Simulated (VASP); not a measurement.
# Cu2IBr (R-3m) in VASP: G0W0 quasiparticle levels with PBE

Aim: the G0W0 quasiparticle levels of Cu2IBr with PBE.

Program: VASP 6.6.1. These are calculated values, not measurements. Logs are shortened: lines on timing, memory, paths and dates and some standing lists are left out, and cuts for length are marked.

### Step 1. The crystal as given

The structure is trigonal, space group R-3m (No. 166). The conventional cell has a = 3.937 Å, b = 3.937 Å, c = 19.163 Å, α = 90.00°, β = 90.00°, γ = 120.00°. I (site symmetry -3m) has 6 Cu at 2.79 Å as nearest neighbours. Around Br (site symmetry -3m) lie 6 Cu at 2.77 Å. Around Cu (site symmetry 3m) lie 3 Br at 2.77 Å and 3 I at 2.79 Å.

The cell comes from a database or a generator and needn't be the stable form of this composition.

### Step 2. G0W0 quasiparticle levels, PBE

POSCAR reads:

```
Cu2IBr
1.0
    1.9685310750      1.1365319461      6.3876248825
   -1.9685310750      1.1365319461      6.3876248825
    0.0000000000     -2.2730638921      6.3876248825
I Br Cu
1 1 2
Direct
    0.0000000000      0.0000000000      0.0000000000
    0.5000000000      0.5000000000      0.5000000000
    0.2490310000      0.2490310000      0.2490310000
    0.7509690000      0.7509690000      0.7509690000
```

INCAR.step1 reads:

```
ALGO = Fast
EDIFF = 1E-8
ENCUT = 500
GGA = PE
ISMEAR = 0
LASPH = T
LCHARG = F
LREAL = F
LWAVE = T
NELM = 60
PREC = Accurate
SIGMA = 0.01
```

INCAR.step2 reads:

```
ALGO = Exact
EDIFF = 1E-8
ENCUT = 500
GGA = PE
ISMEAR = 0
ISTART = 1
LASPH = T
LCHARG = F
LOPTICS = T
LREAL = F
LWAVE = T
NBANDS = 397
NELM = 1
PREC = Accurate
SIGMA = 0.01
```

INCAR.step3 reads:

```
ALGO = EVGW0
EDIFF = 1E-8
ENCUT = 500
ENCUTGW = 120
GGA = PE
ISMEAR = 0
ISTART = 1
LASPH = T
LCHARG = F
LREAL = F
LWAVE = F
NBANDS = 397
NBANDSGW = 26
NELMGW = 1
NOMEGA = 48
PREC = Accurate
PRECFOCK = Fast
SIGMA = 0.01
```

KPOINTS reads:

```
k-points
0
Gamma
  3 3 3
```

Potentials or basis: VASP PAW PBE potentials, release 64 (I_GW, Br_GW, Cu_GW).

On the command line:

```console
$ cat potpaw_PBE.64/I_GW/POTCAR potpaw_PBE.64/Br_GW/POTCAR potpaw_PBE.64/Cu_GW/POTCAR > POTCAR
$ cp INCAR.step1 INCAR
$ mpirun -np 1 vasp_std > vasp.out
$ cp INCAR.step2 INCAR
$ mpirun -np 1 vasp_std > vasp.out
$ cp INCAR.step3 INCAR
$ mpirun -np 1 vasp_std > vasp.out
```

OUTCAR:

```text
EDIFF = 1E-8
   ENCUT = 500
   ENCUTGW = 120
   GGA = PE
   ISMEAR = 0
   ISTART = 1
   LASPH = T
   LREAL = F
   NELMGW = 1
   PREC = Accurate
   PRECFOCK = Fast

 ion  position               nearest neighbor table
   1  0.000  0.000  0.000-   4 2.79   3 2.79   4 2.79   4 2.79   3 2.79   3 2.79
   2  0.500  0.500  0.500-   3 2.77   4 2.77   3 2.77   3 2.77   4 2.77   4 2.77
   3  0.249  0.249  0.249-   2 2.77   2 2.77   2 2.77   1 2.79   1 2.79   1 2.79
   4  0.751  0.751  0.751-   2 2.77   2 2.77   2 2.77   1 2.79   1 2.79   1 2.79

  LATTYP: Found a trigonal (rhomboedric) cell.
 ALAT       =     6.7800126178
 COS(alpha) =     0.8314015641

  Lattice vectors:

 A1 = (   1.9685310750,   1.1365319461,   6.3876248825)
 A2 = (  -1.9685310750,   1.1365319461,   6.3876248825)
 A3 = (   0.0000000000,  -2.2730638921,   6.3876248825)

Analysis of symmetry for initial positions (statically):
=====================================================================
 Subroutine PRICEL returns:
 Original cell was already a primitive cell.

 Routine SETGRP: Setting up the symmetry group for a
 trigonal (rhombohedral) supercell.

 Subroutine GETGRP returns: Found 12 space group operations
 (whereof 12 operations were pure point group operations)
 out of a pool of 12 trial point group operations.

The static configuration has the point symmetry D_3d.

Analysis of symmetry for dynamics (positions and initial velocities):
=====================================================================
 Subroutine PRICEL returns:
 Original cell was already a primitive cell.

 Routine SETGRP: Setting up the symmetry group for a
 trigonal (rhombohedral) supercell.

 Subroutine GETGRP returns: Found 12 space group operations
 (whereof 12 operations were pure point group operations)
 out of a pool of 12 trial point group operations.

The dynamic configuration has the point symmetry D_3d.

 Subroutine INISYM returns: Found 12 space group operations
 (whereof 12 operations are pure point group operations),
 and found     1 'primitive' translations

----------------------------------------------------------------------------------------

                                     Primitive cell

  volume of cell :      85.7461

  direct lattice vectors                    reciprocal lattice vectors
     1.968531075  1.136531946  6.387624882     0.253996498  0.146644947  0.052184237
    -1.968531075  1.136531946  6.387624882    -0.253996498  0.146644947  0.052184237
     0.000000000 -2.273063892  6.387624882     0.000000000 -0.293289893  0.052184237
[... 44 lines left out ...]
            Coordinates               Weight
  0.000000  0.000000  0.000000      1.000000
  0.333333  0.000000  0.000000      6.000000
  0.333333  0.333333  0.000000      6.000000
 -0.333333  0.333333  0.000000      6.000000
  0.333333  0.333333  0.333333      2.000000
 -0.333333  0.333333  0.333333      6.000000
   k-points           NKPTS =      6   k-points in BZ     NKDIM =     27   number of bands    NBANDS=    397
   number of dos      NEDOS =    301   number of ions     NIONS =      4
   total plane-waves  NPLWV = 125000
   dimension x,y,z NGX =    50 NGY =   50 NGZ =   50
   dimension x,y,z NGXF=   100 NGYF=  100 NGZF=  100
   ions per type =               1   1   2
   NGX,Y,Z   is equivalent  to a cutoff of  12.26, 12.26, 12.26 a.u.
   NGXF,Y,Z  is equivalent  to a cutoff of  24.52, 24.52, 24.52 a.u.
 SYSTEM =  unknown system
   PREC   = accura    normal or accurate (medium, high low for compatibility)
   ISTART =      1    job   : 0-new  1-cont  2-samecut
   ICHARG =      0    charge: 1-file 2-atom 10-const
   ISPIN  =      1    spin polarized calculation?
   LNONCOLLINEAR =      F non collinear calculations
   LSORBIT =      F    spin-orbit coupling
   LASPH  =      T    aspherical Exc in radial PAW
   ENCUT  =  500.0 eV  36.75 Ry    6.06 a.u.  12.36 12.36 12.36*2*pi/ulx,y,z
   NELM   =     60;   NELMIN=  2; NELMDL=  0     # of ELM steps
   EDIFF  = 0.1E-07   stopping-criterion for ELM
   LREAL  =      F    real-space projection
   EDIFFG = 0.1E-06   stopping-criterion for IOM
   NSW    =      0    number of steps for IOM
   IBRION =     -1    ionic relax: 0-MD 1-quasi-New 2-CG
   NFREE  =      0    steps in history (QN), initial steepest desc. (CG)
   ISIF   =      0    stress and relaxation
   ISYM   =      3    0-nonsym 1-usesym 2-fastsym
   POTIM  = 0.5000    time-step for ionic-motion
   TEBEG  =    0.0;   TEEND  =   0.0 temperature during run
   PSTRESS=    0.0 pullay stress
   NELECT =      36.0000    total number of electrons
   NUPDOWN=      -1.0000    fix difference up-down
   EMIN   =  10.00;   EMAX   =-10.00  energy-range for DOS
   EFERMI =   0.00;   METHOD = LEGACY
   ISMEAR =     0;   SIGMA  =   0.01  broadening in eV -4-tet -1-fermi 0-gaus
   EFERMI_NEDOS =   21; number of points for ismear=-14 and -15
   IALGO  =     38    algorithm
   IMIX   =      4    mixing-type and parameters
     AMIX     =   0.40;   BMIX     =  1.00
     AMIX_MAG =   1.60;   BMIX_MAG =  1.00
  volume/ion in A,a.u.               =      21.44       144.66
  Fermi-wavevector in a.u.,A,eV,Ry     =   1.225850  2.316521 20.445600  1.502709
  Thomas-Fermi vector in A             =   2.360873
   LORBIT       =      0    0 simple, 1 ext, 2 COOP (PROOUT), +10 PAW based schemes
   GGA     = PE    functional components
   LHFCALC =     T    Hartree Fock is set to
   PRECFOCK=fast      Normal, Fast or Accurate (Low or Medium for compatibility)
   ENCUT4O =  -1.0   cutoff for four orbital integrals eV
   NKREDX  =     1    reduce k-point grid by
   NKREDY  =     1    reduce k-point grid by
   NKREDZ  =     1    reduce k-point grid by
   AEXX    =    1.0000 exact exchange contribution
   HFSCREEN=    0.0000 screening length (either q_TF or 0.3 A-1)
   HFSCREENC=   0.0000 screening length for correlation (either q_TF or 0.3 A-1)
   ENCUTFOCK=  -1.0 apply spherical cutoff to Coloumb kernel
   IVDW    =     0    specifies the selected vdW correction
   LEPSILON=     F    determine dielectric tensor
   LRPA    =     F    only Hartree local field effects (RPA)
   LRPAFORCE           =     F    calculate RPA forces
   ENCUTGW             = 120.0    cutoff for response function in eV
   ENCUTGWSOFT         =  96.0    soft cutoff for Coulomb kernel in GW response function in eV
   ENCUTLF             =  -1.0    cutoff for local field effects
   NELMGW              =     1    number of iterations in solving QP/BSE equation
   NELMHF              =     1    number of iterations in the inner HF iteration
   NKREDLFX            =     1    NKREDLFY  =   1   NKREDLFZ  =   1
 non-spin polarized calculation
 Gauss-broadening in eV      SIGMA  =   0.01
  energy-cutoff  :      500.00
  volume of cell :       85.75
 maximum number of plane-waves:      2190
 NGX is ok and might be reduce to    50
  NGX = 28; NGY = 28; NGZ = 28
   NGX = 25   NGY = 25   NGZ = 25
 maximum number of plane-waves:       267
 NGX is ok and might be reduce to    28

 QP shifts <psi_nk| G(iteration)W_0 |psi_nk>: iteration 1
 for sc-GW calculations column KS-energies equals QP-energies in previous step
 and V_xc(KS)=  KS-energies - (<T + V_ion + V_H > + <T+V_H+V_ion>^1  + <V_x>^1)

 k-point   1 :       0.0000    0.0000    0.0000
  band No.  KS-energies  QP-energies   sigma(KS)   V_xc(KS)     V^pw_x(r,r')   Z            occupation Imag(sigma)

      1     -11.0939     -11.6332     -14.4491     -13.6325     -21.8779       0.6605       2.0000       1.2715
      2      -9.0333      -9.5676     -12.9992     -12.2082     -19.2113       0.6754       2.0000       1.1596
      3      -1.6617      -2.4831     -11.8828     -10.7652     -15.3565       0.7350       2.0000       0.4542
      4       1.0990       0.3548     -15.2263     -14.1649     -20.2590       0.7012       2.0000       0.3574
      5       1.0990       0.3548     -15.2263     -14.1649     -20.2590       0.7012       2.0000       0.3574
      6       2.6711       1.9612     -13.5508     -12.6040     -15.4978       0.7498       2.0000       0.0827
[... 168 lines left out ...]
     25      13.1174      13.3114     -10.4186     -10.6735      -5.0815       0.7607       0.0000      -0.3088
     26      14.0239      14.1616     -10.0616     -10.2444      -4.3251       0.7536       0.0000      -0.3755
```

OUTCAR.step2:

```text
EDIFF = 1E-8
   ENCUT = 500
   GGA = PE
   ISMEAR = 0
[... 743 lines left out ...]
  --------------------------------------------------------------------------------------------------------------
     0.00000    16.04845    16.04845    11.05303     0.00000     0.00000    -0.00000
     1.97806    22.11352    22.11352    17.76957    -0.00000     0.00000     0.00000
     3.95612    -3.81148    -3.81148     2.24740    -0.00000     0.00000    -0.00000
     5.93419    -0.10109    -0.10109     0.67400    -0.00000    -0.00000     0.00000
     7.91225    -1.45495    -1.45495    -0.04422    -0.00000    -0.00000     0.00000
     9.89031    -1.39587    -1.39587    -2.08599    -0.00000    -0.00000    -0.00000
[... 92 lines left out ...]
   193.85012     0.98145     0.98145     0.98238    -0.00000    -0.00000    -0.00000
   195.82818     0.98188     0.98188     0.98279    -0.00000    -0.00000    -0.00000
```

Wall time 21 min (1 thread of Intel Xeon Platinum 8488C (Sapphire Rapids), shared host); peak memory 1 GiB.

What came out:

- Band gap on the k mesh, mean-field level: 0.33 eV, direct
- Quasiparticle gap: 1.22 eV
- Least direct quasiparticle gap: 1.22 eV

Mean-field levels at points of the mesh, in eV from the valence-band top:
| k point | band 15 | band 16 | band 17 | band 18 | band 19 | band 20 | band 21 | band 22 |
| --- | --- | --- | --- | --- | --- | --- | --- | --- |
| (0.00, 0.00, 0.00) | -1.67 | -1.58 | 0.00 | 0.00 | 0.33 | 2.91 | 4.84 | 4.84 |

Caveat: the k mesh is coarse (spacing up to 0.62 Å⁻¹), so the values aren't converged; screening cutoff and mesh are small and nothing is extrapolated, so the quasiparticle values aren't converged; spin-orbit coupling is left out, which moves the levels of the heavy elements.

Follow-up:

There is a warning in the output of the VASP run above:

```
Automatic setting of frequency mesh for GW failed. Frequency mesh
properly not suitable for determining QP energies. Consider
increasing number of kpoints.
```

The frequency grid, with NOMEGA = 48 and OMEGAMAX left to VASP, is too coarse for a Kohn–Sham gap of 0.33 eV. The warning speaks of k-points, but it appears when OMEGAMAX/NOMEGA is more than about half the Kohn–Sham gap, and a denser frequency grid ends it on the same k mesh.

The run was repeated with these lines in the INCAR, and nothing else changed:

```
NOMEGA = 208
OMEGAMAX = 30
```

The warning no longer appears. A third run, with NOMEGA = 320, tests whether that is enough.

|  | first run | second run | third run |
| --- | --- | --- | --- |
| quasiparticle gap (eV) | 1.22 | 1.17 | 1.16 |

The coarse grid made the gap 0.05 eV wider than the second run's. Refining further moves it by only 0.01 eV, so about 1.16 eV is the value to keep from these settings. The k mesh, the bands and the response cutoff are unchanged, so this says nothing about their convergence.

All runs used VASP 6.6.1, the later ones in a build with local bug fixes that don't change this comparison. The second took 23 min on one core of an Intel Xeon Platinum 8259CL, on a shared host.
